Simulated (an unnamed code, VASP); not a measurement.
# CsSnBr3: VASP beside the unnamed code

Aim: how closely do two programs agree when they are given the same cell, functional and k mesh?

Main program and level: unnamed code; plane waves, with VASP 6.6.1 beside it; G0W0 gap at PBE.

### Step 1. The starting structure

It takes space group Pm-3m (No. 221, cubic). The conventional cell has a = 5.839 Å, b = 5.839 Å, c = 5.839 Å, α = 90.00°, β = 90.00°, γ = 90.00°. Cs has 12 Br at 4.13 Å nearest. Sn has 6 Br at 2.92 Å nearest. Br has 2 Sn at 2.92 Å and 4 Cs at 4.13 Å nearest. Farther neighbours and most contacts between anions are not listed.

### Step 2. VASP: G0W0 gap, PBE

Quasiparticle shifts depend on high empty states and on the cores, so they are the hardest test of two PAW sets.

Lines of VASP's logs that name or quote its potential files are left out.

The run reads the wave functions of an earlier VASP run, which isn't shown here.

File INCAR:

```
SYSTEM = CsSnBr3
PREC = Accurate
ENCUT = 300
ISMEAR = 0
SIGMA = 0.01
LREAL = .FALSE.
GGA = PE
NBANDS = 1008
ALGO = EVGW0
NELMGW = 1
ENCUTGW = 170
NOMEGA = 48
PRECFOCK = Fast
NBANDSGW = 32
LWAVE = .FALSE.
LCHARG = .FALSE.
```

File POSCAR:

```
CsSnBr3
1.0
    5.8390056100      0.0000000000      0.0000000000
    0.0000000000      5.8390056100      0.0000000000
    0.0000000000      0.0000000000      5.8390056100
Cs Sn Br
1 1 3
Direct
    0.0000000000      0.0000000000      0.0000000000
    0.5000000000      0.5000000000      0.5000000000
    0.5000000000      0.0000000000      0.5000000000
    0.5000000000      0.5000000000      0.0000000000
    0.0000000000      0.5000000000      0.5000000000
```

File KPOINTS:

```
Automatic mesh
0
Gamma
4 4 4
0 0 0
```

Potentials, in the order of the species: Cs_sv_GW, Sn_d_GW and Br_GW (PBE family, release 64).

Run with:

```bash
> mpirun -np 8 vasp_std
```

Numbers of over 12 decimals in the logs are rounded to 6 here.

The log of the run:

```text
[banner, memory and clock lines left out]
running    8 mpi-ranks, on    1 nodes
 distrk:  each k-point on    8 cores,    1 groups
 distr:  one band on    1 cores,    8 groups

 POSCAR found type information on POSCAR CsSnBr
 POSCAR found :  3 types and       5 ions
|                                                                             |
|           W    W    AA    RRRRR   N    N  II  N    N   GGGG   !!!           |
|           W    W   A  A   R    R  NN   N  II  NN   N  G    G  !!!           |
|           W    W  A    A  R    R  N N  N  II  N N  N  G       !!!           |
|           W WW W  AAAAAA  RRRRR   N  N N  II  N  N N  G  GGG   !            |
|           WW  WW  A    A  R   R   N   NN  II  N   NN  G    G                |
|           W    W  A    A  R    R  N    N  II  N    N   GGGG   !!!           |
|                                                                             |
|     For optimal performance we recommend to set                             |
|       NCORE = 2 up to number-of-cores-per-socket                            |
|     NCORE specifies how many cores store one orbital (NPAR=cpu/NCORE).      |
|     This setting can greatly improve the performance of VASP for DFT.       |
|     The default, NCORE=1 might be grossly inefficient on modern             |
|     multi-core architectures or massively parallel machines. Do your [...]  |
|     Unfortunately you need to use the default for GW and RPA                |
|     calculations (for HF NCORE is supported but not extensively tested      |
|     yet).                                                                   |
|                                                                             |

|                                                                             |
|           W    W    AA    RRRRR   N    N  II  N    N   GGGG   !!!           |
|           W    W   A  A   R    R  NN   N  II  NN   N  G    G  !!!           |
|           W    W  A    A  R    R  N N  N  II  N N  N  G       !!!           |
|           W WW W  AAAAAA  RRRRR   N  N N  II  N  N N  G  GGG   !            |
|           WW  WW  A    A  R   R   N   NN  II  N   NN  G    G                |
|           W    W  A    A  R    R  N    N  II  N    N   GGGG   !!!           |
|                                                                             |
|     The default for ENCUTGWSOFT is different in this version of VASP.       |
|     please manually set ENCUTGWSOFT =170 in the INCAR file.                 |
|                                                                             |

 LDA part: xc-table for (Slater+PW92), standard interpolation
 found WAVECAR, reading the header
 POSCAR, INCAR and KPOINTS ok, starting setup
 FFT: planning ... GRIDC
 FFT: planning ... GRID_SOFT
 FFT: planning ... GRID
 reading WAVECAR
 the WAVECAR file was read successfully
 initial charge from wavefunction

 The Fermi energy was updated, please check that it is located mid-gap
 values below the HOMO (VB) or above the LUMO (CB) will cause erroneous energies
 E-fermi :   2.4027

 calculate exact exchange contribution
 the WAVEDER file was read successfully
|                                                                             |
|           W    W    AA    RRRRR   N    N  II  N    N   GGGG   !!!           |
|           W    W   A  A   R    R  NN   N  II  NN   N  G    G  !!!           |
|           W    W  A    A  R    R  N N  N  II  N N  N  G       !!!           |
|           W WW W  AAAAAA  RRRRR   N  N N  II  N  N N  G  GGG   !            |
|           WW  WW  A    A  R   R   N   NN  II  N   NN  G    G                |
|           W    W  A    A  R    R  N    N  II  N    N   GGGG   !!!           |
|                                                                             |
|     Automatic setting of frequency mesh for GW failed. Frequency mesh       |
|     properly not suitable for determining QP energies. Consider             |
|     increasing number of kpoints.                                           |
|                                                                             |

energies w=
    0.000    0.000    0.337    0.000    0.673    0.000    1.006    0.000
    1.334    0.000    1.659    0.000    1.977    0.000    2.290    0.000
    2.597    0.000    2.898    0.000    3.194    0.000    3.485    0.000
    3.772    0.000    4.055    0.000    4.336    0.000    4.616    0.000
    4.896    0.000    5.177    0.000    5.460    0.000    5.747    0.000
    6.038    0.000    6.337    0.000    6.644    0.000    6.963    0.000
    7.295    0.000    7.642    0.000    8.010    0.000    8.400    0.000
    8.817    0.000    9.268    0.000    9.759    0.000   10.297    0.000
   10.894    0.000   11.563    0.000   12.320    0.000   13.189    0.000
   14.200    0.000   15.394    0.000   16.830    0.000   18.594    0.000
   20.817    0.000   23.705    0.000   27.610    0.000   33.176    0.000
   41.730    0.000   56.507    0.000   88.031    0.000  200.994    0.000
 responsefunction array rank=    1024
 LDA part: xc-table for (Slater+PW92), standard interpolation

 allocating   6 responsefunctions rank=  1024
 shmem allocating  48 responsefunctions rank=  1024
 response function shared by NCSHMEM nodes    1
 Doing            6  frequencies on each core in blocks of           48
NQ=   1    0.0000    0.0000    0.0000,
|.........|.........|.........|.........|.........|.........|.........|.........
 performed       3421000 updates of chi_q(r,r)
 total number of BLAS operations      28535.33 Gflops
NQ=   2    0.2500    0.0000    0.0000,
|.........|.........|.........|.........|.........|.........|.........|.........
 performed       8907000 updates of chi_q(r,r)
 total number of BLAS operations      71724.56 Gflops
NQ=   3    0.5000    0.0000    0.0000,
|.........|.........|.........|.........|.........|.........|.........|.........
 performed      13296000 updates of chi_q(r,r)
 total number of BLAS operations     108258.21 Gflops
NQ=   4    0.2500    0.2500    0.0000,
|.........|.........|.........|.........|.........|.........|.........|.........
 performed      19685000 updates of chi_q(r,r)
 total number of BLAS operations     158862.34 Gflops
NQ=   5    0.5000    0.2500    0.0000,
|.........|.........|.........|.........|.........|.........|.........|.........
 performed      26074000 updates of chi_q(r,r)
 total number of BLAS operations     209161.77 Gflops
NQ=   6    0.5000    0.5000    0.0000,
|.........|.........|.........|.........|.........|.........|.........|.........
 performed      30398000 updates of chi_q(r,r)
 total number of BLAS operations     245441.36 Gflops
NQ=   7    0.2500    0.2500    0.2500,
|.........|.........|.........|.........|.........|.........|.........|.........
 performed      35497000 updates of chi_q(r,r)
 total number of BLAS operations     286478.54 Gflops
NQ=   8    0.5000    0.2500    0.2500,
|.........|.........|.........|.........|.........|.........|.........|.........
 performed      41499000 updates of chi_q(r,r)
 total number of BLAS operations     335461.10 Gflops
NQ=   9    0.5000    0.5000    0.2500,
|.........|.........|.........|.........|.........|.........|.........|.........
 performed      46856000 updates of chi_q(r,r)
 total number of BLAS operations     378661.08 Gflops
NQ=  10    0.5000    0.5000    0.5000,
|.........|.........|.........|.........|.........|.........|.........|.........
 performed      50277000 updates of chi_q(r,r)
 total number of BLAS operations     404310.77 Gflops
 resolving degeneracies of screened two electron integrals

 calculate QP shifts <psi_nk| G(iteration)W_0 |psi_nk>: iteration 1
 entering main loop
```

Parts of OUTCAR (step 2):

```text
ion  position               nearest neighbor table
   1  0.000  0.000  0.000-
   2  0.500  0.500  0.500-   3 2.92   4 2.92   5 2.92   4 2.92   3 2.92   5 2.92
   3  0.500  0.000  0.500-   2 2.92   2 2.92
   4  0.500  0.500  0.000-   2 2.92   2 2.92
   5  0.000  0.500  0.500-   2 2.92   2 2.92

  LATTYP: Found a simple cubic cell.
 ALAT       =     5.8390056100

 Subroutine GETGRP returns: Found 48 space group operations
 (whereof 48 operations were pure point group operations)

The static configuration has the point symmetry O_h .

 Found     10 irreducible k-points:

   k-points           NKPTS =     10   k-points in BZ     NKDIM =     64   number of bands    NBANDS=   1008

   dimension x,y,z NGX =    36 NGY =   36 NGZ =   36
   dimension x,y,z NGXF=    72 NGYF=   72 NGZF=   72

   ENCUT  =  300.0 eV  22.05 Ry    4.70 a.u.   8.25  8.25  8.25*2*pi/ulx,y,z

   NELECT =      44.0000    total number of electrons

  energy-cutoff  :      300.00
  volume of cell :      199.07
      direct lattice vectors                 reciprocal lattice vectors
     5.839005610  0.000000000  0.000000000     0.171262038  0.000000000  0.000000000
     0.000000000  5.839005610  0.000000000     0.000000000  0.171262038  0.000000000
     0.000000000  0.000000000  5.839005610     0.000000000  0.000000000  0.171262038

 k-points in reciprocal lattice and weights: Automatic mesh
   0.00000000  0.00000000  0.00000000       0.016
   0.25000000  0.00000000  0.00000000       0.094
   0.50000000  0.00000000  0.00000000       0.047
   0.25000000  0.25000000  0.00000000       0.188
   0.50000000  0.25000000  0.00000000       0.188
   0.50000000  0.50000000  0.00000000       0.047
   0.25000000  0.25000000  0.25000000       0.125
   0.50000000  0.25000000  0.25000000       0.188
   0.50000000  0.50000000  0.25000000       0.094
   0.50000000  0.50000000  0.50000000       0.016

 E-fermi :   2.4027

 QP shifts <psi_nk| G(iteration)W_0 |psi_nk>: iteration 1
 for sc-GW calculations column KS-energies equals QP-energies in previous step
 and V_xc(KS)=  KS-energies - (<T + V_ion + V_H > + <T+V_H+V_ion>^1  + <V_x>^1)
 k-point   1 :       0.0000    0.0000    0.0000
  band No.  KS-energies  QP-energies   sigma(KS)   V_xc(KS)     V^pw_x(r,r')   Z            occupation Imag(sigma)
    ...
     19      -0.8356      -2.0986     -14.0049     -12.2190     -16.2130       0.7072       2.0000       0.0600
     20      -0.7056      -1.9026     -14.1988     -12.5104     -16.3058       0.7090       2.0000       0.0499
     21      -0.7056      -1.9026     -14.1988     -12.5104     -16.3058       0.7090       2.0000       0.0499
     22      -0.7056      -1.9026     -14.1988     -12.5104     -16.3058       0.7090       2.0000       0.0499
     23       4.4032       4.5186      -6.0182      -6.1622      -2.6306       0.8018       0.0000      -0.1848
     24       5.4480       5.6997      -6.0369      -6.3511      -2.7000       0.8009       0.0000      -0.1846
     25       5.4480       5.6997      -6.0369      -6.3511      -2.7000       0.8009       0.0000      -0.1846
     26       6.0986       6.4207      -6.9020      -7.3114      -3.3146       0.7868       0.0000      -0.1991
    ...

 k-point   2 :       0.2500    0.0000    0.0000
  band No.  KS-energies  QP-energies   sigma(KS)   V_xc(KS)     V^pw_x(r,r')   Z            occupation Imag(sigma)
    ...
     19      -0.9043      -2.1678     -13.8348     -12.0482     -16.0440       0.7072       2.0000       0.0616
     20      -0.7715      -1.9832     -14.0969     -12.3866     -16.2324       0.7084       2.0000       0.0537
     21      -0.7715      -1.9832     -14.0969     -12.3866     -16.2324       0.7084       2.0000       0.0537
     22      -0.6018      -1.6768     -13.9453     -12.4420     -15.6975       0.7151       2.0000       0.0467
     23       4.9730       5.1218      -6.8783      -7.0670      -3.3816       0.7888       0.0000      -0.1994
     24       5.3725       5.5735     -10.3695     -10.6422      -6.1989       0.7371       0.0000      -0.3230
     25       5.8349       6.1007      -6.2248      -6.5589      -2.8127       0.7955       0.0000      -0.1923
     26       5.9016       6.2076      -6.3752      -6.7600      -2.9810       0.7952       0.0000      -0.1871
    ...

 k-point   3 :       0.5000    0.0000    0.0000
  band No.  KS-energies  QP-energies   sigma(KS)   V_xc(KS)     V^pw_x(r,r')   Z            occupation Imag(sigma)
    ...
     19      -0.9696      -2.2316     -13.6825     -11.8948     -15.8954       0.7059       2.0000       0.0634
     20      -0.8220      -2.0457     -13.9971     -12.2681     -16.1576       0.7078       2.0000       0.0582
     21      -0.8220      -2.0457     -13.9971     -12.2681     -16.1576       0.7078       2.0000       0.0582
     22       0.1688      -0.6957     -14.0466     -12.8616     -15.0520       0.7296       2.0000       0.0240
     23       3.6345       3.7809     -10.3389     -10.5339      -6.6346       0.7508       0.0000      -0.2838
     24       5.8404       6.1033      -6.7817      -7.1143      -3.2799       0.7902       0.0000      -0.1889
     25       6.4652       6.5464      -6.3144      -6.4175      -2.7330       0.7876       0.0000      -0.2174
     26       6.4919       6.8915      -6.8373      -7.3433      -3.3639       0.7897       0.0000      -0.1918
    ...

 k-point   4 :       0.2500    0.2500    0.0000
  band No.  KS-energies  QP-energies   sigma(KS)   V_xc(KS)     V^pw_x(r,r')   Z            occupation Imag(sigma)
    ...
     19      -0.8754      -2.1022     -13.9599     -12.2265     -16.1252       0.7077       2.0000       0.0566
     20      -0.8329      -2.0577     -14.0134     -12.2849     -16.1624       0.7086       2.0000       0.0554
     21      -0.6005      -1.8201     -14.2261     -12.5095     -16.3315       0.7105       2.0000       0.0517
     22      -0.4058      -1.3879     -13.7136     -12.3518     -15.1066       0.7212       2.0000       0.0357
     23       5.0042       5.1988     -10.7443     -11.0092      -6.6469       0.7348       0.0000      -0.3185
     24       5.1158       5.2881      -9.7111      -9.9410      -5.7726       0.7494       0.0000      -0.2773
     25       5.5764       5.7739      -7.3750      -7.6288      -3.7178       0.7783       0.0000      -0.2207
     26       6.1661       6.5096      -6.6268      -7.0615      -3.1273       0.7902       0.0000      -0.1992
    ...

[... 4 further parts left out ...]
```

### A fault in the set-up: too few frequencies

One thing was left open. The log of VASP's run of step 2 says:

```text
 -----------------------------------------------------------------------------
|                                                                             |
|           W    W    AA    RRRRR   N    N  II  N    N   GGGG   !!!           |
|           W    W   A  A   R    R  NN   N  II  NN   N  G    G  !!!           |
|           W    W  A    A  R    R  N N  N  II  N N  N  G       !!!           |
|           W WW W  AAAAAA  RRRRR   N  N N  II  N  N N  G  GGG   !            |
|           WW  WW  A    A  R   R   N   NN  II  N   NN  G    G                |
|           W    W  A    A  R    R  N    N  II  N    N   GGGG   !!!           |
|                                                                             |
|     Automatic setting of frequency mesh for GW failed. Frequency mesh       |
|     properly not suitable for determining QP energies. Consider             |
|     increasing number of kpoints.                                           |
|                                                                             |
 -----------------------------------------------------------------------------
```

With NOMEGA = 48 and the range left to VASP, the grid reaches 201 eV, and near 10 eV its points lie 0.54 eV apart. Its first step, 0.34 eV, is too large beside a starting gap of 0.50 eV. The warning suggests more k points, but the grid itself can be refined on the same mesh. Unless CSHIFT is set, fewer frequencies also mean a wider broadening of the response, and a wide broadening shifts the quasiparticle levels.

The cure is more frequencies, with the end of the grid's dense part (OMEGAMAX) set by hand. CSHIFT is fixed as well, or the broadening would change with every grid. After a fresh ground state and empty bands, the GW step runs with these changes:

```diff
-NOMEGA = 48
+NOMEGA = 384
+MAXMEM = 1400
+OMEGAMAX = 30
+CSHIFT = 0.2
```

MAXMEM only caps each rank's memory. The series that tests it:

| run | NOMEGA | OMEGAMAX (eV) | CSHIFT (eV) | spacing near 10 eV (eV) | grid warning | gap (eV) |
| --- | --- | --- | --- | --- | --- | --- |
| first run | 48 | default | default | 0.54 | yes | 1.260 |
| the same again | 48 | default | default | 0.54 | yes | 1.260 |
| test | 192 | 30 | 0.4 | 0.18 | no | 1.231 |
| test | 192 | 30 | 0.2 | 0.18 | no | 1.169 |
| rerun | 384 | 30 | 0.2 | 0.15 | no | 1.163 |
| test | 384 | 30 | 0.1 | 0.15 | no | 1.134 |

Doubling the grid from 192 to 384 points moves the gap by 5 meV, and the warning is gone. By the logs the larger grid is hardly any finer near 10 eV, so it doesn't test the spacing there. Halving the broadening from 0.4 to 0.2 eV moves it by 62 meV, and halving it again by 29 meV. So the frequency integration is still uncertain by about 0.07 eV. Differences are taken before rounding. The first run was on 8 MPI ranks of AMD EPYC 7R43 (Zen 3), shared host. The new runs used another build of VASP 6.6.1, on 28 MPI ranks of AMD EPYC (Zen 4) in a virtual machine, shared host.

The quasiparticle gap on this mesh is 1.16 eV, not 1.26 eV: the first grid put it 0.10 eV (8 %) too high. Any other number that rests on VASP's first quasiparticle levels is still that of the coarse grid. Convergence in the bands, the response cutoff and the k mesh is a separate matter, which this test doesn't settle.

(Part 1 of 2 ends here.)

[Lines on the potential files, build, host, timing and source positions are cut from VASP's logs without a mark.]

[Logs are printed without paths, hosts, clocks, repeated set-up lines and the standing remarks that a program may print on its own settings, such as how far it seeks lower states.]

[Hosts, paths, dates, database ids (printed as entryN), source tags and the programs' standing remarks are cut or masked in the printed files.]
